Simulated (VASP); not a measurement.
# Rh (an interface model) in VASP: notebook

The runs below take Rh (an interface model) through single point, with PBE+D3(BJ), PBE.

Everything below comes from runs of VASP 6.6.1. Logs are shortened: lines on timing, memory, paths and dates and some standing lists are left out, and cuts for length are marked.

**1. The crystal as given**

The cell holds a interface, 12 atoms: a = 2.708 Å, b = 2.708 Å, c = 26.549 Å, α = 90.00°, β = 90.00°, γ = 120.00°.

The cell was built by a generator and needn't be a form met in nature.

**2. Single point, PBE+D3(BJ)**

INCAR reads:

```
SYSTEM = Rh
PREC = Accurate
ENCUT = 520
EDIFF = 1E-6
ISMEAR = 1
SIGMA = 0.1
LREAL = .False.
LASPH = .True.
NELM = 60
ALGO = Normal
ISIF = 2
LWAVE = .False.
LCHARG = .False.
GGA = PE
IVDW = 12
KPAR = 4
```

KPOINTS reads:

```
regular mesh
0
Gamma
  20 20 3
  0 0 0
```

POSCAR reads:

```
Rh                                      
1.0
    2.7076391100      0.0000000000      0.0000000000
   -1.3538195600      2.3448842800      0.0000000000
    0.0000000000      0.0000000000     26.5491681575
  Rh            
    12
Direct
     0.0000000000000000    1.0000000000000000    0.0000000000000000
     0.3333330000000032    0.6666669999999968    0.0835563612617255
     0.6666669999999968    0.3333330000000032    0.1665940551079159
     1.0000000000000000    0.0000000000000000    0.2500000400000033
     0.3333330000000032    0.6666669999999968    0.3334060148920827
     0.6666669999999968    0.3333330000000032    0.4164437187382740
     1.0000000000000000    0.0000000000000000    0.5000000799999995
     0.6666669999999968    0.3333330000000032    0.5835564312617313
     0.3333330000000032    0.6666669999999968    0.6665941351079155
     1.0000000000000000    0.0000000000000000    0.7500001100000020
     0.6666669999999968    0.3333330000000032    0.8334060948920822
     0.3333330000000032    0.6666669999999968    0.9164437987382735
```

Potentials or basis: VASP PAW PBE potentials, release 64 (Rh_pv).

Launch:

```bash
cat potpaw_PBE.64/Rh_pv/POTCAR > POTCAR
mpirun -np 4 vasp_std > vasp.out
```

OUTCAR:

```text
SYSTEM = Rh
   PREC = Accurate
   ENCUT = 520
   EDIFF = 1E-6
   ISMEAR = 1
   LREAL = .False.
   LASPH = .True.
   NELM = 60
   ISIF = 2
   GGA = PE
   IVDW = 12
 IVDW          = 12

 ion  position               nearest neighbor table
   1  0.000  0.000  0.000-  12 2.71  12 2.71  12 2.71   2 2.71   2 2.71   2 2.71
   2  0.333  0.667  0.084-   3 2.70   3 2.70   3 2.70   1 2.71   1 2.71   1 2.71
   3  0.667  0.333  0.167-   2 2.70   2 2.70   2 2.70   4 2.71   4 2.71   4 2.71
   4  0.000  0.000  0.250-   5 2.71   3 2.71   5 2.71   5 2.71   3 2.71   3 2.71
   5  0.333  0.667  0.333-   6 2.70   6 2.70   6 2.70   4 2.71   4 2.71   4 2.71
   6  0.667  0.333  0.416-   5 2.70   5 2.70   5 2.70   7 2.71   7 2.71   7 2.71
   7  0.000  0.000  0.500-   8 2.71   6 2.71   8 2.71   8 2.71   6 2.71   6 2.71
   8  0.667  0.333  0.584-   9 2.70   9 2.70   9 2.70   7 2.71   7 2.71   7 2.71
   9  0.333  0.667  0.667-   8 2.70   8 2.70   8 2.70  10 2.71  10 2.71  10 2.71
  10  0.000  0.000  0.750-   9 2.71  11 2.71   9 2.71   9 2.71  11 2.71  11 2.71
  11  0.667  0.333  0.833-  12 2.70  12 2.70  12 2.70  10 2.71  10 2.71  10 2.71
  12  0.333  0.667  0.916-  11 2.70  11 2.70  11 2.70   1 2.71   1 2.71   1 2.71

  LATTYP: Found a hexagonal cell.
 ALAT       =     2.7076391100
 C/A-ratio  =     9.8052831559

  Lattice vectors:

 A1 = (   2.7076391100,   0.0000000000,   0.0000000000)
 A2 = (  -1.3538195600,   2.3448842800,   0.0000000000)
 A3 = (   0.0000000000,   0.0000000000,  26.5491681575)

Analysis of symmetry for initial positions (statically):
=====================================================================
 Subroutine PRICEL returns:
 Original cell was already a primitive cell.

 Routine SETGRP: Setting up the symmetry group for a
 hexagonal supercell.

 Subroutine GETGRP returns: Found 24 space group operations
 (whereof 12 operations were pure point group operations)
 out of a pool of 24 trial point group operations.

The static configuration has the point symmetry D_3h.
 The point group associated with its full space group is D_6h.

Analysis of symmetry for dynamics (positions and initial velocities):
=====================================================================
 Subroutine PRICEL returns:
 Original cell was already a primitive cell.

 Routine SETGRP: Setting up the symmetry group for a
 hexagonal supercell.

 Subroutine GETGRP returns: Found 24 space group operations
 (whereof 12 operations were pure point group operations)
 out of a pool of 24 trial point group operations.

The dynamic configuration has the point symmetry D_3h.
 The point group associated with its full space group is D_6h.

 Subroutine INISYM returns: Found 24 space group operations
 (whereof 12 operations are pure point group operations),
 and found     1 'primitive' translations
[... 133 lines left out ...]
   IMIX   =      4    mixing-type and parameters
     AMIX     =   0.40;   BMIX     =  1.00
     AMIX_MAG =   1.60;   BMIX_MAG =  1.00
  volume/ion in A,a.u.               =      14.05        94.79
  Fermi-wavevector in a.u.,A,eV,Ry     =   1.673316  3.162109 38.096128  2.799986
  Thomas-Fermi vector in A             =   2.758309
   LORBIT       =      0    0 simple, 1 ext, 2 COOP (PROOUT), +10 PAW based schemes
   GGA     = PE    functional components
   LHFCALC =     F    Hartree Fock is set to
   AEXX    =    0.0000 exact exchange contribution
   IVDW    =    12    specifies the selected vdW correction
   LEPSILON=     F    determine dielectric tensor
   LRPA    =     F    only Hartree local field effects (RPA)
 non-spin polarized calculation
 Methfessel and Paxton  Order N= 1 SIGMA  =   0.10
  energy-cutoff  :      520.00
  volume of cell :      168.56
 maximum number of plane-waves:      4593
   NGX = 11   NGY = 11   NGZ = 99

 number of electron     180.0000028 magnetization

 Free energy of the ion-electron system (eV)
  ---------------------------------------------------
  ext. energy  EPLUGINS =         0.00000000
  ---------------------------------------------------
  free energy    TOTEN  =       -87.02919451 eV

  energy without entropy =      -87.02741785  energy(sigma->0) =      -87.02860229

 E-fermi :  11.5231     XC(G=0): -13.8933

 val. band max:       11.5214127009   @ k =   0.4000   0.2000   0.0000
 cond. band min:      11.5238372676   @ k =   0.3000   0.0500   0.3333
 fundamental gap:      0.0024245667
 Fermi energy:        11.5230891002

 k-point     1 :       0.0000    0.0000    0.0000
  band No.  band energies     occupation
      1     -35.5048      2.00000
      2     -35.4618      2.00000
      3     -35.4600      2.00000
      4     -35.3509      2.00000
      5     -35.3276      2.00000
      6     -35.1719      2.00000
[... 2509 lines left out ...]
    101      12.0808     -0.00000
    102      12.9767     -0.00000

 [... further k-points ...]

 [bands above 102 left out]

------------------------ aborting loop because EDIFF is reached ----------------------------------------

 Edisp (eV)   -7.59590

 E8    (eV) :    -3.4076

  FORCE on cell =-STRESS in cart. coord.  units (eV):
  Direction    XX          YY          ZZ          XY          YZ          ZX
  --------------------------------------------------------------------------------------
  -------------------------------------------------------------------------------------
  Total      -7.77555    -7.77555    -7.92475     0.00000     0.00000     0.00000
  in kB     -73.90577   -73.90578   -75.32390     0.00000     0.00000     0.00000
  external pressure =      -74.38 kB  Pullay stress =        0.00 kB

 VOLUME and BASIS-vectors are now :
 -----------------------------------------------------------------------------
  energy-cutoff  :      520.00
  volume of cell :      168.56
      direct lattice vectors                 reciprocal lattice vectors
     2.707639110  0.000000000  0.000000000     0.369325438  0.213230139  0.000000000
    -1.353819560  2.344884280  0.000000000     0.000000000  0.426460277  0.000000000
     0.000000000  0.000000000 26.549168157     0.000000000  0.000000000  0.037665964

 POSITION                                       TOTAL-FORCE (eV/Angst)
 -----------------------------------------------------------------------------------
      0.00000      0.00000      0.00000         0.000000      0.000000      0.000000
     -0.00000      1.56326      2.21835         0.000000     -0.000000      0.001925
      1.35382      0.78163      4.42293         0.000000      0.000000      0.008800
      0.00000      0.00000      6.63729         0.000000      0.000000     -0.000000
     -0.00000      1.56326      8.85165        -0.000000      0.000000     -0.008800
      1.35382      0.78163     11.05623        -0.000000     -0.000000     -0.001925
      0.00000      0.00000     13.27459         0.000000      0.000000      0.000000
      1.35382      0.78163     15.49294         0.000000     -0.000000      0.001925
     -0.00000      1.56326     17.69752        -0.000000      0.000000      0.008800
      0.00000      0.00000     19.91188         0.000000      0.000000     -0.000000
      1.35382      0.78163     22.12624         0.000000     -0.000000     -0.008800
     -0.00000      1.56326     24.33082        -0.000000      0.000000     -0.001925
 -----------------------------------------------------------------------------------
    total drift:                               -0.000000     -0.000000     -0.022512

  FREE ENERGIE OF THE ION-ELECTRON SYSTEM (eV)
  ---------------------------------------------------
  free  energy   TOTEN  =       -94.6250913798 eV

  energy  without entropy=      -94.6233147243  energy(sigma->0) =      -94.62449916
```

OSZICAR:

```text
N       E                     dE             d eps       ncg     rms          rms(c)
DAV:   1     0.258728838516E+04    0.25873E+04   -0.10845E+05 19640   0.194E+03
DAV:   2     0.295254889422E+02   -0.25578E+04   -0.24878E+04 19600   0.629E+02
DAV:   3    -0.898153008969E+02   -0.11934E+03   -0.10792E+03 20348   0.136E+02
DAV:   4    -0.929777171744E+02   -0.31624E+01   -0.29836E+01 19924   0.200E+01
DAV:   5    -0.930476653467E+02   -0.69948E-01   -0.66222E-01 21208   0.244E+00    0.333E+01
DAV:   6    -0.873325054108E+02    0.57152E+01   -0.20243E+01 19380   0.200E+01    0.120E+01
DAV:   7    -0.100687327751E+03   -0.13355E+02   -0.22128E+01 21644   0.375E+01    0.358E+01
DAV:   8    -0.872776954416E+02    0.13410E+02   -0.64648E+00 22156   0.180E+01    0.694E+00
DAV:   9    -0.885599031341E+02   -0.12822E+01   -0.56492E+00 19888   0.161E+01    0.132E+01
DAV:  10    -0.870805083129E+02    0.14794E+01   -0.21207E+00 19724   0.804E+00    0.274E+00
DAV:  11    -0.870462229284E+02    0.34285E-01   -0.16518E-01 19592   0.270E+00    0.143E+00
DAV:  12    -0.870334880388E+02    0.12735E-01   -0.32278E-02 19724   0.156E+00    0.778E-01
DAV:  13    -0.870302264436E+02    0.32616E-02   -0.50504E-03 20156   0.496E-01    0.403E-01
DAV:  14    -0.870293125559E+02    0.91389E-03   -0.14961E-03 23324   0.263E-01    0.145E-01
DAV:  15    -0.870291940738E+02    0.11848E-03   -0.39613E-04 21568   0.145E-01    0.214E-02
DAV:  16    -0.870291952592E+02   -0.11854E-05   -0.45561E-05 19656   0.388E-02    0.111E-02
DAV:  17    -0.870291945064E+02    0.75280E-06   -0.18560E-06 10364   0.959E-03
   1 F= -.94625091E+02 E0= -.94624499E+02  d E =-.177666E-02
```

Wall time 7.5 min (4 MPI ranks of Intel Xeon Platinum 8375C at 2.90GHz (Ice Lake), shared host); peak memory 0.99 GiB.

Results:

- Free energy: -94.6251 eV
- Pressure: -7.4 GPa
- Largest force: 0.009 eV/Å
- Band gap on the k mesh: none (metal or under the smearing width)
- Dispersion energy per atom: -0.633 eV

Forces on the atoms (eV/Å):
```
Rh   0.000  0.000  0.000
Rh   0.000  0.000  0.002
Rh   0.000  0.000  0.009
Rh   0.000  0.000  0.000
Rh   0.000  0.000 -0.009
Rh   0.000  0.000 -0.002
Rh   0.000  0.000  0.000
Rh   0.000  0.000  0.002
Rh   0.000  0.000  0.009
Rh   0.000  0.000  0.000
Rh   0.000  0.000 -0.009
Rh   0.000  0.000 -0.002
```

Levels at points of the mesh, in eV from the Fermi level:
```
           k point  band 85  band 86  band 87  band 88  band 89  band 90  band 91  band 92
(0.00, 0.00, 0.00)    -1.21    -1.01    -1.01    -0.99    -0.99    -0.94    -0.94    -0.81
(0.50, 0.00, 0.00)     0.56     0.60     0.60     0.65     0.67     0.68     0.72     0.77
```

**3. Single point, PBE**

Changes to INCAR since step 2:

```diff
@@ -4,4 +4,4 @@
 EDIFF = 1E-6
-ISMEAR = 1
-SIGMA = 0.1
+ISMEAR = 0
+SIGMA = 0.6
 LREAL = .False.
@@ -14,3 +14,2 @@
 GGA = PE
-IVDW = 12
 KPAR = 4
```

KPOINTS is that of step 2.

POSCAR is that of step 2.

Potentials or basis: VASP PAW PBE potentials, release 64 (Rh_pv).

Launch:

```bash
cat potpaw_PBE.64/Rh_pv/POTCAR > POTCAR
mpirun -np 4 vasp_std > vasp.out
```

It took 7.8 min on 4 MPI ranks of Intel Xeon Platinum 8375C at 2.90GHz (Ice Lake), shared host; peak memory 0.98 GiB.

It converged, with:

- Free energy: -88.5956 eV
- Pressure: 2.7 GPa
- Largest force: 0.082 eV/Å
- Band gap on the k mesh: none (metal or under the smearing width)

Forces on the atoms (eV/Å):
```
Rh   0.000  0.000  0.000
Rh   0.000  0.000 -0.082
Rh   0.000  0.000  0.045
Rh   0.000  0.000  0.000
Rh   0.000  0.000 -0.045
Rh   0.000  0.000  0.082
Rh   0.000  0.000  0.000
Rh   0.000  0.000 -0.082
Rh   0.000  0.000  0.045
Rh   0.000  0.000  0.000
Rh   0.000  0.000 -0.045
Rh   0.000  0.000  0.082
```

Stress tensor (GPa, compression positive):
```
2.91 0.00 0.00
0.00 2.91 0.00
0.00 0.00 2.34
```

Levels at points of the mesh, in eV from the Fermi level:
```tsv
k point	band 86	band 87	band 88	band 89	band 90	band 91
(0.00, 0.00, 0.00)	-0.97	-0.97	-0.95	-0.95	-0.90	-0.90
(0.50, 0.00, 0.00)	0.65	0.65	0.70	0.71	0.72	0.77
```

In VASP's log, the TOTEN of an electronic step leaves out the dispersion correction, which the final TOTEN includes.

Checking the settings:

The output of one of the VASP runs behind these results (Rh, PBE, 20×20×3 mesh) holds a warning:

```
Your highest band is occupied at some k-points! Unless you are
performing a calculation for an insulator or semiconductor, without
unoccupied bands, you have included TOO FEW BANDS!! Please increase
the parameter NBANDS in file INCAR to ensure that the highest band
is unoccupied at all k-points. It is always recommended to include
a few unoccupied bands to accelerate the convergence of
molecular-dynamics runs (even for insulators or semiconductors),
since the presence of unoccupied bands improves wavefunction
prediction and helps to suppress 'band-crossings'.
```

With 108 bands the highest one wasn't always empty. A run without an empty band can't tell whether further states should be occupied, and if they should, its results are off.

The run was repeated with this line in the INCAR, all else as before:

```
NBANDS = 152
```

The warning no longer appears.

|  | first run | second run |
| --- | --- | --- |
| energy per atom, σ → 0 (eV) | -7.2510 | -7.2510 |
| pressure (GPa) | 2.72 | 2.72 |
| largest force on an atom (eV/Å) | 0.082 | 0.082 |

Here the values hardly move, which could only be known by checking.

Both runs used VASP 6.6.1, the later one in a build with local bug fixes. The second took 30 min on one core of an Intel Xeon 6975P-C, on a shared host.
